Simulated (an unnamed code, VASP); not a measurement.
# Cross-check of C (Diamond) between VASP and the unnamed code, part 2 of 2

Aim: how closely do two programs agree when they are given the same cell, functional and k mesh? The cell is taken from a series of runs on this material, whose earlier steps may have relaxed, scaled, displaced or heated it; both programs get it as it stands.

VASP 6.6.1 and the unnamed code.

So far: The starting structure; the unnamed code: G0W0 gap, PBE0 form with 50 % exact exchange.

### 3. VASP: G0W0 gap, PBE0 form with 50 % exact exchange

Level of this step: G0W0 on PBE0; plane waves and PAW (C_GW) (VASP).

The same cell, functional and mesh now go to VASP, with its own data sets.

Lines of VASP's logs that name or quote its potential files are left out.

The run reads the wave functions of an earlier VASP run, which isn't shown here.

Input file INCAR:

```
SYSTEM = C
PREC = Accurate
ENCUT = 440
ISMEAR = 0
SIGMA = 0.01
LREAL = .FALSE.
LHFCALC = .TRUE.
AEXX = 0.25
GGA = PE
LASPH = .TRUE.
NBANDS = 56
PRECFOCK = Fast
ALGO = EVGW0
NELMGW = 1
ENCUTGW = 150
NOMEGA = 64
NBANDSGW = 16
LWAVE = .FALSE.
LCHARG = .FALSE.
```

Input file POSCAR:

```
C
1.0
    0.0000000000      1.7833700000      1.7833700000
    1.7833700000      0.0000000000      1.7833700000
    1.7833700000      1.7833700000      0.0000000000
C
2
Direct
    0.0000000000      0.0000000000      0.0000000000
    0.2500000000      0.2500000000      0.2500000000
```

Input file KPOINTS:

```
Automatic mesh
0
Gamma
10 10 10
0 0 0
```

The projector-augmented-wave data sets are C_GW (PBE family, release 64).

On the command line:

```sh
$ mpirun -np 8 vasp_std
```

Numbers of over 12 decimals in the logs are rounded to 6 here.

The log of the run:

```text
[banner, memory and clock lines left out]
running    8 mpi-ranks, on    1 nodes
 distrk:  each k-point on    8 cores,    1 groups
 distr:  one band on    1 cores,    8 groups

 POSCAR found type information on POSCAR C
 POSCAR found :  1 types and       2 ions
|                                                                             |
|           W    W    AA    RRRRR   N    N  II  N    N   GGGG   !!!           |
|           W    W   A  A   R    R  NN   N  II  NN   N  G    G  !!!           |
|           W    W  A    A  R    R  N N  N  II  N N  N  G       !!!           |
|           W WW W  AAAAAA  RRRRR   N  N N  II  N  N N  G  GGG   !            |
|           WW  WW  A    A  R   R   N   NN  II  N   NN  G    G                |
|           W    W  A    A  R    R  N    N  II  N    N   GGGG   !!!           |
|                                                                             |
|     For optimal performance we recommend to set                             |
|       NCORE = 2 up to number-of-cores-per-socket                            |
|     NCORE specifies how many cores store one orbital (NPAR=cpu/NCORE).      |
|     This setting can greatly improve the performance of VASP for DFT.       |
|     The default, NCORE=1 might be grossly inefficient on modern             |
|     multi-core architectures or massively parallel machines. Do your [...]  |
|     Unfortunately you need to use the default for GW and RPA                |
|     calculations (for HF NCORE is supported but not extensively tested      |
|     yet).                                                                   |
|                                                                             |

|                                                                             |
|           W    W    AA    RRRRR   N    N  II  N    N   GGGG   !!!           |
|           W    W   A  A   R    R  NN   N  II  NN   N  G    G  !!!           |
|           W    W  A    A  R    R  N N  N  II  N N  N  G       !!!           |
|           W WW W  AAAAAA  RRRRR   N  N N  II  N  N N  G  GGG   !            |
|           WW  WW  A    A  R   R   N   NN  II  N   NN  G    G                |
|           W    W  A    A  R    R  N    N  II  N    N   GGGG   !!!           |
|                                                                             |
|     The default for ENCUTGWSOFT is different in this version of VASP.       |
|     please manually set ENCUTGWSOFT =150 in the INCAR file.                 |
|                                                                             |

 LDA part: xc-table for (Slater+PW92), standard interpolation
 found WAVECAR, reading the header
 POSCAR, INCAR and KPOINTS ok, starting setup
 FFT: planning ... GRIDC
 FFT: planning ... GRID_SOFT
 FFT: planning ... GRID
 reading WAVECAR
 the WAVECAR file was read successfully
 initial charge from wavefunction

 The Fermi energy was updated, please check that it is located mid-gap
 values below the HOMO (VB) or above the LUMO (CB) will cause erroneous energies
 E-fermi :  11.8047

 calculate exact exchange contribution
 the WAVEDER file was read successfully
energies w=
    0.000    0.000    0.923    0.000    1.843    0.000    2.760    0.000
    3.670    0.000    4.572    0.000    5.466    0.000    6.349    0.000
    7.221    0.000    8.081    0.000    8.930    0.000    9.766    0.000
   10.592    0.000   11.406    0.000   12.209    0.000   13.004    0.000
   13.790    0.000   14.569    0.000   15.343    0.000   16.112    0.000
   16.878    0.000   17.643    0.000   18.408    0.000   19.175    0.000
   19.947    0.000   20.725    0.000   21.511    0.000   22.308    0.000
   23.117    0.000   23.942    0.000   24.786    0.000   25.651    0.000
   26.542    0.000   27.461    0.000   28.413    0.000   29.403    0.000
   30.436    0.000   31.518    0.000   32.657    0.000   33.859    0.000
   35.135    0.000   36.494    0.000   37.950    0.000   39.516    0.000
   41.212    0.000   43.056    0.000   45.077    0.000   47.304    0.000
   49.775    0.000   52.540    0.000   55.659    0.000   59.208    0.000
   63.291    0.000   68.042    0.000   73.644    0.000   80.351    0.000
   88.527    0.000   98.714    0.000  111.748    0.000  129.004    0.000
  152.897    0.000  188.108    0.000  245.052    0.000  352.537    0.000
 responsefunction array rank=      64
 LDA part: xc-table for (Slater+PW92), standard interpolation

 allocating   8 responsefunctions rank=    64
[...]
performed       2364000 updates of chi_q(r,r)
 total number of BLAS operations         59.18 Gflops
NQ=   4    0.3000    0.0000    0.0000,
|.........|.........|.........|.........|.........|.........|.........|.........
 performed       3296000 updates of chi_q(r,r)
 total number of BLAS operations         74.96 Gflops
NQ=   5    0.4000    0.0000    0.0000,
|.........|.........|.........|.........|.........|.........|.........|.........
 performed       4228000 updates of chi_q(r,r)
 total number of BLAS operations         90.73 Gflops
NQ=   6    0.5000    0.0000    0.0000,
|.........|.........|.........|.........|.........|.........|.........|.........
 performed       4973000 updates of chi_q(r,r)
[...]
|.........|.........|.........|.........|.........|.........|.........|.........
 performed      24458000 updates of chi_q(r,r)
 total number of BLAS operations        483.63 Gflops
[... 10 lines left out ...]
 performed      29023000 updates of chi_q(r,r)
 total number of BLAS operations        561.92 Gflops
NQ=  23    0.3000    0.3000    0.0000,
|.........|.........|.........|.........|.........|.........|.........|.........
 performed      29919000 updates of chi_q(r,r)
 total number of BLAS operations        581.31 Gflops
NQ=  24    0.4000    0.3000    0.0000,
|.........|.........|.........|.........|.........|.........|.........|.........
 performed      31560000 updates of chi_q(r,r)
 total number of BLAS operations        611.57 Gflops
NQ=  25    0.5000    0.3000    0.0000,
|.........|.........|.........|.........|.........|.........|.........|.........
 performed      33201000 updates of chi_q(r,r)
 total number of BLAS operations        639.36 Gflops
NQ=  26   -0.4000    0.3000    0.0000,
|.........|.........|.........|.........|.........|.........|.........|.........
 performed      34842000 updates of chi_q(r,r)
 total number of BLAS operations        672.19 Gflops
NQ=  27   -0.3000    0.3000    0.0000,
|.........|.........|.........|.........|.........|.........|.........|.........
 performed      36125000 updates of chi_q(r,r)
 total number of BLAS operations        693.92 Gflops
NQ=  28    0.4000    0.4000    0.0000,
|.........|.........|.........|.........|.........|.........|.........|.........
 performed      37021000 updates of chi_q(r,r)
 total number of BLAS operations        707.80 Gflops
NQ=  29    0.5000    0.4000    0.0000,
|.........|.........|.........|.........|.........|.........|.........|.........
 performed      38662000 updates of chi_q(r,r)
 total number of BLAS operations        730.97 Gflops
NQ=  30   -0.4000    0.4000    0.0000,
|.........|.........|.........|.........|.........|.........|.........|.........
 performed      39945000 updates of chi_q(r,r)
 total number of BLAS operations        754.62 Gflops
NQ=  31    0.5000    0.5000    0.0000,
|.........|.........|.........|.........|.........|.........|.........|.........
 performed      40610000 updates of chi_q(r,r)
 total number of BLAS operations        763.13 Gflops
NQ=  32    0.3000    0.2000    0.1000,
|.........|.........|.........|.........|.........|.........|.........|.........
 performed      42445000 updates of chi_q(r,r)
 total number of BLAS operations        798.39 Gflops
NQ=  33    0.4000    0.2000    0.1000,
|.........|.........|.........|.........|.........|.........|.........|.........
 performed      44653000 updates of chi_q(r,r)
 total number of BLAS operations        840.80 Gflops
NQ=  34    0.5000    0.2000    0.1000,
|.........|.........|.........|.........|.........|.........|.........|.........
 performed      46861000 updates of chi_q(r,r)
 total number of BLAS operations        881.49 Gflops
NQ=  35   -0.4000    0.2000    0.1000,
|.........|.........|.........|.........|.........|.........|.........|.........
 performed      48581000 updates of chi_q(r,r)
 total number of BLAS operations        908.14 Gflops
NQ=  36    0.4000    0.3000    0.1000,
|.........|.........|.........|.........|.........|.........|.........|.........
 performed      50416000 updates of chi_q(r,r)
 total number of BLAS operations        941.97 Gflops
NQ=  37    0.5000    0.3000    0.1000,
|.........|.........|.........|.........|.........|.........|.........|.........
 performed      52624000 updates of chi_q(r,r)
 total number of BLAS operations        980.99 Gflops
NQ=  38   -0.4000    0.3000    0.1000,
|.........|.........|.........|.........|.........|.........|.........|.........
 performed      54832000 updates of chi_q(r,r)
 total number of BLAS operations       1016.76 Gflops
NQ=  39   -0.3000    0.3000    0.1000,
|.........|.........|.........|.........|.........|.........|.........|.........
 performed      57040000 updates of chi_q(r,r)
 total number of BLAS operations       1052.53 Gflops
NQ=  40   -0.2000    0.3000    0.1000,
|.........|.........|.........|.........|.........|.........|.........|.........
 performed      58760000 updates of chi_q(r,r)
 total number of BLAS operations       1081.66 Gflops
NQ=  41    0.5000    0.4000    0.1000,
|.........|.........|.........|.........|.........|.........|.........|.........
 performed      60595000 updates of chi_q(r,r)
 total number of BLAS operations       1112.72 Gflops
NQ=  42   -0.4000    0.4000    0.1000,
|.........|.........|.........|.........|.........|.........|.........|.........
 performed      62803000 updates of chi_q(r,r)
 total number of BLAS operations       1151.74 Gflops
NQ=  43   -0.3000    0.4000    0.1000,
|.........|.........|.........|.........|.........|.........|.........|.........
 performed      64523000 updates of chi_q(r,r)
 total number of BLAS operations       1184.79 Gflops
NQ=  44   -0.4000    0.5000    0.1000,
|.........|.........|.........|.........|.........|.........|.........|.........
 performed      65809000 updates of chi_q(r,r)
 total number of BLAS operations       1202.95 Gflops
NQ=  45   -0.4000    0.4000    0.2000,
|.........|.........|.........|.........|.........|.........|.........|.........
 performed      67644000 updates of chi_q(r,r)
 total number of BLAS operations       1238.20 Gflops
NQ=  46   -0.3000    0.4000    0.2000,
|.........|.........|.........|.........|.........|.........|.........|.........
 performed      69364000 updates of chi_q(r,r)
 total number of BLAS operations       1267.33 Gflops
NQ=  47   -0.3000    0.5000    0.2000,
|.........|.........|.........|.........|.........|.........|.........|.........
 performed      70650000 updates of chi_q(r,r)
 total number of BLAS operations       1289.11 Gflops
 resolving degeneracies of screened two electron integrals

 calculate QP shifts <psi_nk| G(iteration)W_0 |psi_nk>: iteration 1
 entering main loop
```

Hardware: 8 MPI ranks of Intel Xeon Platinum 8488C (Sapphire Rapids), shared host.

OUTCAR, selected parts (step 3):

```text
ion  position               nearest neighbor table
   1  0.000  0.000  0.000-   2 1.54   2 1.54   2 1.54   2 1.54
   2  0.250  0.250  0.250-   1 1.54   1 1.54   1 1.54   1 1.54

  LATTYP: Found a face centered cubic cell.
 ALAT       =     3.5667400000

 Subroutine GETGRP returns: Found 48 space group operations
 (whereof 24 operations were pure point group operations)

The static configuration has the point symmetry T_d .
 The point group associated with its full space group is O_h .

 Found     47 irreducible k-points:

   k-points           NKPTS =     47   k-points in BZ     NKDIM =   1000   number of bands    NBANDS=     56

   dimension x,y,z NGX =    18 NGY =   18 NGZ =   18
   dimension x,y,z NGXF=    36 NGYF=   36 NGZF=   36

   ENCUT  =  440.0 eV  32.34 Ry    5.69 a.u.   4.31  4.31  4.31*2*pi/ulx,y,z

   NELECT =       8.0000    total number of electrons

  energy-cutoff  :      440.00
  volume of cell :       11.34
      direct lattice vectors                 reciprocal lattice vectors
     0.000000000  1.783370000  1.783370000    -0.280368067  0.280368067  0.280368067
     1.783370000  0.000000000  1.783370000     0.280368067 -0.280368067  0.280368067
     1.783370000  1.783370000  0.000000000     0.280368067  0.280368067 -0.280368067

 k-points in reciprocal lattice and weights: Automatic mesh
   0.00000000  0.00000000  0.00000000       0.001
   0.10000000  0.00000000  0.00000000       0.008
   0.20000000  0.00000000  0.00000000       0.008
   0.30000000  0.00000000  0.00000000       0.008
   0.40000000  0.00000000  0.00000000       0.008
   0.50000000  0.00000000  0.00000000       0.004
   0.10000000  0.10000000  0.00000000       0.006
   0.20000000  0.10000000  0.00000000       0.024
   0.30000000  0.10000000  0.00000000       0.024
[...]
-0.30000000  0.40000000  0.20000000       0.024
  -0.30000000  0.50000000  0.20000000       0.012

 E-fermi :  11.8047

 QP shifts <psi_nk| G(iteration)W_0 |psi_nk>: iteration 1
 for sc-GW calculations column KS-energies equals QP-energies in previous step
 and V_xc(KS)=  KS-energies - (<T + V_ion + V_H > + <T+V_H+V_ion>^1  + <V_x>^1)
 k-point   1 :       0.0000    0.0000    0.0000
  band No.  KS-energies  QP-energies   sigma(KS)   V_xc(KS)     V^pw_x(r,r')   Z            occupation Imag(sigma)
      1     -14.8163     -14.3634     -17.2925     -17.8730     -25.4463       0.7800       2.0000       1.1550
      2       8.7704       8.9244     -17.5248     -17.7056     -19.1876       0.8520       2.0000       0.0441
      3       8.7704       8.9244     -17.5248     -17.7056     -19.1876       0.8520       2.0000       0.0441
      4       8.7704       8.9244     -17.5248     -17.7056     -19.1876       0.8520       2.0000       0.0441
      5      16.4771      16.8118     -13.8842     -14.2783      -9.2808       0.8494       0.0000      -0.0672
      6      16.4771      16.8118     -13.8842     -14.2783      -9.2808       0.8494       0.0000      -0.0672
      7      16.4771      16.8118     -13.8842     -14.2783      -9.2808       0.8494       0.0000      -0.0672
      8      24.7942      24.7949     -14.5019     -14.5027      -7.7104       0.8047       0.0000      -0.1445
    ...

 k-point   2 :       0.1000    0.0000    0.0000
  band No.  KS-energies  QP-energies   sigma(KS)   V_xc(KS)     V^pw_x(r,r')   Z            occupation Imag(sigma)
      1     -14.5171     -14.0639     -17.2873     -17.8691     -25.3768       0.7791       2.0000       1.1211
      2       6.9593       7.0890     -17.3175     -17.4707     -19.3439       0.8467       2.0000       0.0515
      3       8.2951       8.4489     -17.4531     -17.6339     -19.2058       0.8510       2.0000       0.0458
      4       8.2951       8.4489     -17.4531     -17.6339     -19.2058       0.8510       2.0000       0.0458
      5      17.1124      17.4447     -13.9469     -14.3390      -9.2020       0.8474       0.0000      -0.0703
      6      17.1124      17.4447     -13.9469     -14.3390      -9.2020       0.8474       0.0000      -0.0703
      7      17.4553      17.7504     -14.0441     -14.3923      -9.2938       0.8473       0.0000      -0.0711
      8      25.0559      25.0683     -14.3868     -14.4022      -7.5434       0.8030       0.0000      -0.1480
    ...

 k-point   3 :       0.2000    0.0000    0.0000
  band No.  KS-energies  QP-energies   sigma(KS)   V_xc(KS)     V^pw_x(r,r')   Z            occupation Imag(sigma)
      1     -13.6242     -13.1754     -17.2831     -17.8607     -25.1722       0.7770       2.0000       1.0181
      2       3.4109       3.4999     -17.2192     -17.3261     -20.1696       0.8327       2.0000       0.0759
      3       7.3330       7.4826     -17.4006     -17.5771     -19.3929       0.8478       2.0000       0.0504
      4       7.3330       7.4826     -17.4006     -17.5771     -19.3929       0.8478       2.0000       0.0504
      5      18.3507      18.6768     -13.9272     -14.3135      -8.8641       0.8442       0.0000      -0.0779
      6      18.3507      18.6768     -13.9272     -14.3135      -8.8641       0.8442       0.0000      -0.0779
      7      18.7296      18.9370     -14.0708     -14.3167      -9.0006       0.8436       0.0000      -0.0794
      8      25.7711      25.8042     -13.9601     -14.0014      -6.9822       0.8028       0.0000      -0.1596
    ...

 k-point   4 :       0.3000    0.0000    0.0000
  band No.  KS-energies  QP-energies   sigma(KS)   V_xc(KS)     V^pw_x(r,r')   Z            occupation Imag(sigma)
      1     -12.1598     -11.7313     -17.3088     -17.8614     -24.8509       0.7753       2.0000       0.8510
      2      -0.3541      -0.2615     -17.1725     -17.2863     -21.1598       0.8135       2.0000       0.1178
      3       6.4550       6.5962     -17.4206     -17.5877     -19.6623       0.8449       2.0000       0.0553
      4       6.4550       6.5962     -17.4206     -17.5877     -19.6623       0.8449       2.0000       0.0553
      5      19.2364      19.5417     -13.7050     -14.0671      -8.4228       0.8429       0.0000      -0.0834
      6      19.2364      19.5417     -13.7050     -14.0671      -8.4228       0.8429       0.0000      -0.0834
      7      19.4444      19.5674     -14.0816     -14.2278      -8.8005       0.8419       0.0000      -0.0851
      8      26.5990      26.6158     -13.1478     -13.1687      -6.0662       0.8047       0.0000      -0.1732
    ...

[... 4 further parts left out ...]
```

### 4. Differences

Known differences besides the potentials themselves: exact exchange at q = 0 is treated differently, which shows on coarse meshes; VASP keeps PBE cores, the unnamed code makes them for the functional; fixed occupations in the unnamed code, narrow Gaussian smearing in VASP; the cutoff is 420 eV in the unnamed code and 440 eV in VASP; the unnamed code integrates over frequency by contour deformation, VASP on a grid of NOMEGA points; the unnamed code's G0W0 levels solve the quasiparticle equation, VASP's are linearised. Total energies have different zeros and are not compared.

Compared:

| quantity | unnamed code | VASP | difference |
| --- | --- | --- | --- |
| G0W0 gap on the mesh (eV) | 6.46 | 5.93 | +0.53 |
| Kohn-Sham gap under it (eV) | 8.02 | 6.07 | +1.95 |

### 5. What came out

| Item | Value |
| --- | --- |
| difference in G0W0 gap on the mesh (G0W0 gap, PBE0 form with 50 % exact exchange) | 0.53 eV |

The difference in G0W0 gap on the mesh is 0.53 eV (G0W0 gap, PBE0 form with 50 % exact exchange). Part of the difference in the G0W0 gap can come from VASP's linearised levels. Such differences can come from data sets, numerical settings and the points named under the comparisons, not from the functional's error against experiment.

### Correction: the share of exact exchange, and the frequency grid

The two programs did not start from the same functional. The comparison was meant to have 50 % exact exchange, as the headings say and as the unnamed code was given, but the INCAR of VASP's run of step 3 has AEXX = 0.25. That is a valid input, so VASP had no reason to object, and the first comparison says nothing about the programs. The ground state, the empty bands and the GW step all have to be run again with the right share.

The frequency grid is coarse too. NOMEGA = 64 has to cover frequencies up to 353 eV, and near 10 eV its points are 0.83 eV apart. Unless CSHIFT is set, fewer frequencies also mean a wider broadening of the response, and a wide broadening shifts the quasiparticle levels.

The cure is more frequencies, with the end of the grid's dense part (OMEGAMAX) set by hand. CSHIFT is fixed as well, or the broadening would change with every grid. After a fresh ground state and empty bands, the GW step runs with these changes:

```diff
-AEXX = 0.25
+AEXX = 0.5
-NOMEGA = 64
+NOMEGA = 384
+MAXMEM = 1400
+OMEGAMAX = 30
+CSHIFT = 0.2
```

MAXMEM only caps each rank's memory. All runs of the test:

| run | NOMEGA | OMEGAMAX (eV) | CSHIFT (eV) | spacing near 10 eV (eV) | gap (eV) |
| --- | --- | --- | --- | --- | --- |
| first run | 64 | default | default | 0.83 | 5.934 |
| with AEXX mended | 64 | default | default | 0.93 | 6.447 |
| test | 192 | 30 | 0.4 | 0.31 | 6.443 |
| test | 192 | 30 | 0.2 | 0.31 | 6.438 |
| rerun | 384 | 30 | 0.2 | 0.15 | 6.438 |

Doubling the grid from 192 to 384 points moves the gap by 1 meV. Halving the broadening from 0.4 to 0.2 eV moves it by 6 meV. So the frequency integration is now good to about 0.02 eV. Differences are taken before rounding. The first run was on 8 MPI ranks of Intel Xeon Platinum 8488C (Sapphire Rapids), shared host. The new runs used another build of VASP 6.6.1, on 14 MPI ranks of AMD EPYC (Zen 3) in a virtual machine, shared host.

The quasiparticle gap on this mesh is 6.44 eV, not 5.93 eV: the first set-up put it 0.50 eV (8 %) too low. The smallest direct gap goes from 7.89 to 8.44 eV. Convergence in the bands, the response cutoff and the k mesh is a separate matter, which this test doesn't settle.

Beside the unnamed code, whose run is unchanged:

| quantity (eV) | unnamed code | VASP, first | VASP, rerun | difference, first | difference, rerun |
| --- | --- | --- | --- | --- | --- |
| G0W0 gap | 6.46 | 5.93 | 6.44 | +0.53 | +0.02 |
| starting gap | 8.02 | 6.07 | 8.02 | +1.95 | -0.01 |

The two programs' G0W0 gaps were 0.53 eV apart, and now are 0.02 eV apart. Most of the first difference came from VASP's set-up.

[Lines on the potential files, build, host, timing and source positions are cut from VASP's logs without a mark.]

[Logs are printed without paths, hosts, clocks, repeated set-up lines and the standing remarks that a program may print on its own settings, such as how far it seeks lower states.]

[Hosts, paths, dates, database ids (printed as entryN), source tags and the programs' standing remarks are cut or masked in the printed files.]
